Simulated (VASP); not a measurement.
# P (P6_3/mmc) in VASP: a series of runs

P is run at these levels: PBE; tasks: single point, relaxation of cell and atoms.

Program: VASP 6.6.1. These are calculated values, not measurements. Logs are shortened: lines on timing, memory, paths and dates and some standing lists are left out, and cuts for length are marked.

## Step 1: The cell of the first run

The structure is hexagonal, space group P6_3/mmc (No. 194). The conventional cell has a = 2.631 Å, b = 2.631 Å, c = 9.823 Å, α = 90.00°, β = 90.00°, γ = 120.00°. Within 3.5 Å of P (site symmetry -3m) lie 12 P at 2.63 to 2.89 Å. P (site symmetry -6m2) has 12 P at 2.63 to 2.89 Å within 3.5 Å.

## Step 2: Single point, PBE

INCAR reads:

```
PREC     = Accurate       # precision mode
ENCUT    = 520            # plane-wave cutoff, eV
EDIFF    = 1E-6           # SCF threshold, eV
ISMEAR   = -1             # smearing method
SIGMA    = 0.1            # smearing width, eV
LREAL    = F              # projectors in reciprocal space
LASPH    = T              # aspherical terms in the spheres
NELM     = 60             # most SCF steps
ALGO     = Normal         # electronic algorithm
ISIF     = 2              # what is computed and relaxed
LWAVE    = F              # write WAVECAR
LCHARG   = F              # write CHGCAR
GGA      = PE             # functional
NBANDS   = 18             # bands
```

KPOINTS reads:

```
regular mesh
0
Gamma
  18 18 5
```

POSCAR reads:

```
P
1.0
    2.6308824984      0.0000000000      0.0000000000
   -1.3154412492      2.2784110780      0.0000000000
    0.0000000000      0.0000000000      9.8232344269
P
4
Direct
    0.0000000000      1.0000000000      0.0000000000
    0.0000000000      1.0000000000      0.5000000000
    0.3333333333      0.6666666667      0.2500000000
    0.6666666667      0.3333333333      0.7500000000
```

Potentials or basis: VASP PAW PBE potentials, release 64 (P).

Run with:

```sh
cat potpaw_PBE.64/P/POTCAR > POTCAR
mpirun -np 1 vasp_std > vasp.out
```

OUTCAR:

```text
PREC = Accurate
   ENCUT = 520
   EDIFF = 1E-6
   ISMEAR = -1
   LREAL = F
   LASPH = T
   NELM = 60
   ISIF = 2
   GGA = PE

 ion  position               nearest neighbor table
   1  0.000  0.000  0.000-   3 2.89   4 2.89   4 2.89   3 2.89   4 2.89   3 2.89
   2  0.000  0.000  0.500-   3 2.89   4 2.89   4 2.89   3 2.89   4 2.89   3 2.89
   3  0.333  0.667  0.250-   1 2.89   2 2.89   1 2.89   2 2.89   1 2.89   2 2.89
   4  0.667  0.333  0.750-   1 2.89   2 2.89   1 2.89   2 2.89   1 2.89   2 2.89

  LATTYP: Found a hexagonal cell.
 ALAT       =     2.6308824984
 C/A-ratio  =     3.7338172392

  Lattice vectors:

 A1 = (   2.6308824984,   0.0000000000,   0.0000000000)
 A2 = (  -1.3154412492,   2.2784110780,   0.0000000000)
 A3 = (   0.0000000000,   0.0000000000,   9.8232344269)

Analysis of symmetry for initial positions (statically):
=====================================================================
 Subroutine PRICEL returns:
 Original cell was already a primitive cell.

 Routine SETGRP: Setting up the symmetry group for a
 hexagonal supercell.

 Subroutine GETGRP returns: Found 24 space group operations
 (whereof 12 operations were pure point group operations)
 out of a pool of 24 trial point group operations.

The static configuration has the point symmetry D_3d.
 The point group associated with its full space group is D_6h.

Analysis of symmetry for dynamics (positions and initial velocities):
=====================================================================
 Subroutine PRICEL returns:
 Original cell was already a primitive cell.

 Routine SETGRP: Setting up the symmetry group for a
 hexagonal supercell.

 Subroutine GETGRP returns: Found 24 space group operations
 (whereof 12 operations were pure point group operations)
 out of a pool of 24 trial point group operations.

The dynamic configuration has the point symmetry D_3d.
 The point group associated with its full space group is D_6h.

 Subroutine INISYM returns: Found 24 space group operations
 (whereof 12 operations are pure point group operations),
 and found     1 'primitive' translations

----------------------------------------------------------------------------------------

                                     Primitive cell

  volume of cell :      58.8827

  direct lattice vectors                    reciprocal lattice vectors
     2.630882498  0.000000000  0.000000000     0.380100594  0.219451180  0.000000000
[... 86 lines left out ...]
   LSORBIT =      F    spin-orbit coupling
   LASPH  =      T    aspherical Exc in radial PAW
   ENCUT  =  520.0 eV  38.22 Ry    6.18 a.u.   4.89  4.89 18.26*2*pi/ulx,y,z
   NELM   =     60;   NELMIN=  2; NELMDL= -5     # of ELM steps
   EDIFF  = 0.1E-05   stopping-criterion for ELM
   LREAL  =      F    real-space projection
   EDIFFG = 0.1E-04   stopping-criterion for IOM
   NSW    =      0    number of steps for IOM
   IBRION =     -1    ionic relax: 0-MD 1-quasi-New 2-CG
   NFREE  =      0    steps in history (QN), initial steepest desc. (CG)
   ISIF   =      2    stress and relaxation
   ISYM   =      2    0-nonsym 1-usesym 2-fastsym
   POTIM  = 0.5000    time-step for ionic-motion
   TEBEG  =    0.0;   TEEND  =   0.0 temperature during run
   PSTRESS=    0.0 pullay stress
   NELECT =      20.0000    total number of electrons
   NUPDOWN=      -1.0000    fix difference up-down
   EMIN   =  10.00;   EMAX   =-10.00  energy-range for DOS
   EFERMI =   0.00;   METHOD = LEGACY
   ISMEAR =    -1;   SIGMA  =   0.10  broadening in eV -4-tet -1-fermi 0-gaus
   EFERMI_NEDOS =   21; number of points for ismear=-14 and -15
   IALGO  =     38    algorithm
   IMIX   =      4    mixing-type and parameters
     AMIX     =   0.40;   BMIX     =  1.00
     AMIX_MAG =   1.60;   BMIX_MAG =  1.00
  volume/ion in A,a.u.               =      14.72        99.34
  Fermi-wavevector in a.u.,A,eV,Ry     =   1.142235  2.158511 17.751533  1.304701
  Thomas-Fermi vector in A             =   2.278933
   LORBIT       =      0    0 simple, 1 ext, 2 COOP (PROOUT), +10 PAW based schemes
   GGA     = PE    functional components
   LHFCALC =     F    Hartree Fock is set to
   AEXX    =    0.0000 exact exchange contribution
   IVDW    =     0    specifies the selected vdW correction
   LEPSILON=     F    determine dielectric tensor
   LRPA    =     F    only Hartree local field effects (RPA)
 non-spin polarized calculation
  energy-cutoff  :      520.00
  volume of cell :       58.88
 maximum number of plane-waves:      1617
 NGX is ok and might be reduce to    20
   NGX =  9   NGY =  9   NGZ = 37

 number of electron      20.0000002 magnetization

 Free energy of the ion-electron system (eV)
  ---------------------------------------------------
  ext. energy  EPLUGINS =         0.00000000
  ---------------------------------------------------
  free energy    TOTEN  =       -18.25990068 eV

  energy without entropy =      -18.18599141  energy(sigma->0) =      -18.22294604

 E-fermi :   9.5561     XC(G=0): -11.4088

 val. band max:        9.5479293210   @ k =   0.3333   0.1111   0.0000
 cond. band min:       9.5617732304   @ k =   0.2222   0.1667   0.4000
 fundamental gap:      0.0138439094
 Fermi energy:         9.5560663306

 k-point     1 :       0.0000    0.0000    0.0000
  band No.  band energies     occupation
      1      -6.6677      2.00000
      2      -5.3130      2.00000
      3      -5.2998      2.00000
      4      -2.5972      2.00000
      5       1.4238      2.00000
      6       6.7415      2.00000
[... 481 lines left out ...]
      5       2.9700      2.00000
      6       3.3885      2.00000
[... 10 lines left out ...]
     17      15.3487      0.00000
     18      16.3366      0.00000

 [... further k-points ...]
[... 5 lines left out ...]
  --------------------------------------------------------------------------------------
  -------------------------------------------------------------------------------------
  Total       -0.1572251     -0.1572251      0.1073319      0.0000000     -0.0000000      0.0000000
  in kB       -4.2780356     -4.2780356      2.9204613      0.0000000     -0.0000000      0.0000000
  external PRESSURE =      -1.8785367 kB  Pullay stress =       0.0000000 kB

 VOLUME and BASIS-vectors are now :
 -----------------------------------------------------------------------------
  energy-cutoff  :      520.00
  volume of cell :       58.88
      direct lattice vectors                 reciprocal lattice vectors
     2.630882498  0.000000000  0.000000000     0.380100594  0.219451180  0.000000000
    -1.315441249  2.278411078  0.000000000     0.000000000  0.438902360  0.000000000
     0.000000000  0.000000000  9.823234427     0.000000000  0.000000000  0.101799464

 POSITION                                       TOTAL-FORCE (eV/Angst)
 -----------------------------------------------------------------------------------
      0.00000      0.00000      0.00000        -0.000000      0.000000      0.000000
      0.00000      0.00000      4.91162        -0.000000      0.000000      0.000000
     -0.00000      1.51894      2.45581         0.000000     -0.000000     -0.000000
      1.31544      0.75947      7.36743        -0.000000      0.000000      0.000000
 -----------------------------------------------------------------------------------
    total drift:                                0.000000      0.000000      0.000000

  FREE ENERGIE OF THE ION-ELECTRON SYSTEM (eV)
  ---------------------------------------------------
  free  energy   TOTEN  =       -18.2599006818 eV

  energy  without entropy=      -18.1859914066  energy(sigma->0) =      -18.22294604
```

OSZICAR:

```text
N       E                     dE             d eps       ncg     rms          rms(c)
DAV:   1     0.488277138864E+02    0.48828E+02   -0.86086E+03  3996   0.960E+02
DAV:   2    -0.154851775039E+02   -0.64313E+02   -0.61145E+02  5458   0.150E+02
DAV:   3    -0.182688105849E+02   -0.27836E+01   -0.27481E+01  5100   0.286E+01
DAV:   4    -0.182922591887E+02   -0.23449E-01   -0.23416E-01  4890   0.326E+00
DAV:   5    -0.182924513460E+02   -0.19216E-03   -0.19211E-03  4898   0.282E-01    0.811E+00
DAV:   6    -0.182688031853E+02    0.23648E-01   -0.16386E-02  4542   0.622E-01    0.471E+00
DAV:   7    -0.182598827110E+02    0.89205E-02   -0.28982E-02  4352   0.827E-01    0.203E-01
DAV:   8    -0.182598964130E+02   -0.13702E-04   -0.93235E-04  4656   0.178E-01    0.929E-02
DAV:   9    -0.182599000273E+02   -0.36143E-05   -0.14935E-04  4858   0.674E-02    0.183E-02
DAV:  10    -0.182599006818E+02   -0.65448E-06   -0.97984E-06  4536   0.163E-02
   1 F= -.18259901E+02 E0= -.18222946E+02  d E =-.739093E-01
```

stdout:

```text
POSCAR found type information on POSCAR P
 POSCAR found :  1 types and       4 ions
 scaLAPACK will be used
 LDA part: xc-table for (Slater+PW92), standard interpolation
 POSCAR, INCAR and KPOINTS ok, starting setup
 FFT: planning ... GRIDC
 FFT: planning ... GRID_SOFT
 FFT: planning ... GRID
 WAVECAR not read
 entering main loop
```

It took 42 s on 1 thread of Intel Xeon 6975P-C (Granite Rapids), shared host; peak memory 0.22 GiB.

What came out:

| Item | Value |
| --- | --- |
| Free energy | -18.2599 eV |
| Pressure | -0.2 GPa |
| Band gap on the k mesh | zero (band 10 reaches 16.24 eV, above the bottom of band 11 at 5.89 eV) |

Levels at points of the mesh, in eV from the Fermi level:
```tsv
k point	band 8	band 9	band 10	band 11	band 12	band 13
(0.00, 0.00, 0.00)	4.18	6.59	6.59	7.10	7.10	7.18
(0.50, 0.00, 0.00)	-5.21	-2.27	-1.35	1.62	2.13	2.46
```

## Step 3: Relaxation of cell and atoms, PBE

This run uses another cell than the first one, of 15.22 Å³/atom, 1.034 times its volume.

INCAR reads:

```
SYSTEM = P
PREC = Accurate ; ENCUT = 600
EDIFF = 1E-7 ; ISMEAR = -1
SIGMA = 0.1 ; LREAL = .FALSE.
LASPH = .TRUE. ; NELM = 100
ALGO = Normal ; ISIF = 3
LWAVE = .FALSE. ; LCHARG = .FALSE.
GGA = PE ; IBRION = 2
NSW = 80 ; EDIFFG = -0.01
```

KPOINTS reads:

```
regular mesh
0
G
  13 13 4
  0 0 0
```

POSCAR reads:

```
P
1.0
    2.7818573800      0.0000000000      0.0000000000
   -1.3909286900      2.4091591608      0.0000000000
    0.0000000000      0.0000000000      9.0855462031
P
4
Direct
    0.0000000000      0.0000000000      0.0000000000
    0.0000000000      0.0000000000      0.5000000000
    0.3333333333      0.6666666667      0.2500000000
    0.6666666667      0.3333333333      0.7500000000
```

Potentials or basis: VASP PAW PBE potentials, release 64 (P).

Run with:

```sh
cat potpaw_PBE.64/P/POTCAR > POTCAR
mpirun -np 1 vasp_std > vasp.out
```

Run time: 4.3 min. Hardware: 1 thread of Intel Xeon 6975P-C (Granite Rapids), shared host; peak memory 0.22 GiB.

The run converged. Its results:

```yaml
Free_energy: -18.2958 eV
Relaxed_volume: 14.71 Å³/atom
Relaxed_cell: a = 2.630 Å, b = 2.630 Å, c = 9.825 Å, α = 90.00°, β = 90.00°, γ = 120.00°
Space_group_after_relaxing_to_0.05_Å: P6_3/mmc (No. 194)
Energy_gained_by_relaxing: 32.8 meV/atom
Ionic_steps: 17
Pressure_after_relaxing: -0.1 GPa
```

Step by step:
```
step  energy change (eV)  largest force (eV/Å)  pressure (GPa)  volume (Å³)
   1              0.0000                0.0000           -3.74        60.89
   2             -0.0368                0.0000            0.63        57.81
   3             -0.0370                0.0000            0.32        58.01
   4             -0.0464                0.0000            0.42        57.91
   5             -0.0792                0.0000            0.94        57.57
   6             -0.1087                0.0000            3.55        56.74
   7             -0.1145                0.0000            2.49        57.03
   8             -0.1147                0.0000            2.78        56.95
   9             -0.1195                0.0000            2.47        57.22
  10             -0.1247                0.0000            1.68        57.92
  11             -0.1250                0.0000            1.49        58.09
  12             -0.1278                0.0000            1.06        58.31
  13             -0.1310                0.0000           -0.22        58.97
  14             -0.1311                0.0000           -0.10        58.91
  15             -0.1310                0.0000           -0.13        58.92
  16             -0.1311                0.0000           -0.12        58.90
  17             -0.1311                0.0000           -0.08        58.85
```

Final structure:
```
CELL_PARAMETERS angstrom
2.62984 0.00000 0.00000
-1.31492 2.27751 0.00000
0.00000 0.00000 9.82513
ATOMIC_POSITIONS crystal
P 0.00000 0.00000 0.00000
P 0.00000 0.00000 0.50000
P 0.33333 0.66667 0.25000
P 0.66667 0.33333 0.75000
```

Levels at points of the mesh, in eV from the Fermi level:
| k point | band 6 | band 7 | band 8 | band 9 | band 10 | band 11 | band 12 | band 13 | band 14 |
| --- | --- | --- | --- | --- | --- | --- | --- | --- | --- |
| (0.00, 0.00, 0.00) | -2.80 | -2.78 | 4.20 | 6.63 | 6.63 | 7.16 | 7.16 | 7.20 | 7.20 |
| (0.00, 0.00, 0.50) | -6.29 | 1.27 | 1.27 | 6.78 | 6.78 | 6.78 | 6.78 | 7.64 | 7.64 |

Caveat: the bands computed are all filled at some k points, so no gap is given.

The «fundamental gap» in VASP's log is the distance between the sampled levels on either side of the Fermi energy, which even a metal has on a finite mesh.

Checking the settings:

The output of one of the VASP runs behind these results (P, PBE, 13×13×4 mesh) holds a warning:

```
Your highest band is occupied at some k-points! Unless you are
performing a calculation for an insulator or semiconductor, without
unoccupied bands, you have included TOO FEW BANDS!! Please increase
the parameter NBANDS in file INCAR to ensure that the highest band
is unoccupied at all k-points. It is always recommended to include
a few unoccupied bands to accelerate the convergence of
molecular-dynamics runs (even for insulators or semiconductors),
since the presence of unoccupied bands improves wavefunction
prediction and helps to suppress 'band-crossings'.
```

With 14 bands the highest one wasn't always empty. A run without an empty band can't tell whether further states should be occupied, and if they should, its results are off.

The run was repeated with this line in the INCAR, all else as before:

```
NBANDS = 20
```

The warning no longer appears.

|  | first run | second run |
| --- | --- | --- |
| energy per atom, σ → 0 (eV) | -4.5670 | -4.5670 |
| relaxed volume per atom (Å³) | 14.71 | 14.71 |
| relaxed length of the first cell vector (Å) | 2.630 | 2.630 |
| relaxed length of the third cell vector (Å) | 9.825 | 9.825 |

Here the values hardly move, which could only be known by checking.

Both runs used VASP 6.6.1, the later one in a build with local bug fixes. The second took 6.9 min on one core of an Intel Xeon 6975P-C, on a shared host.
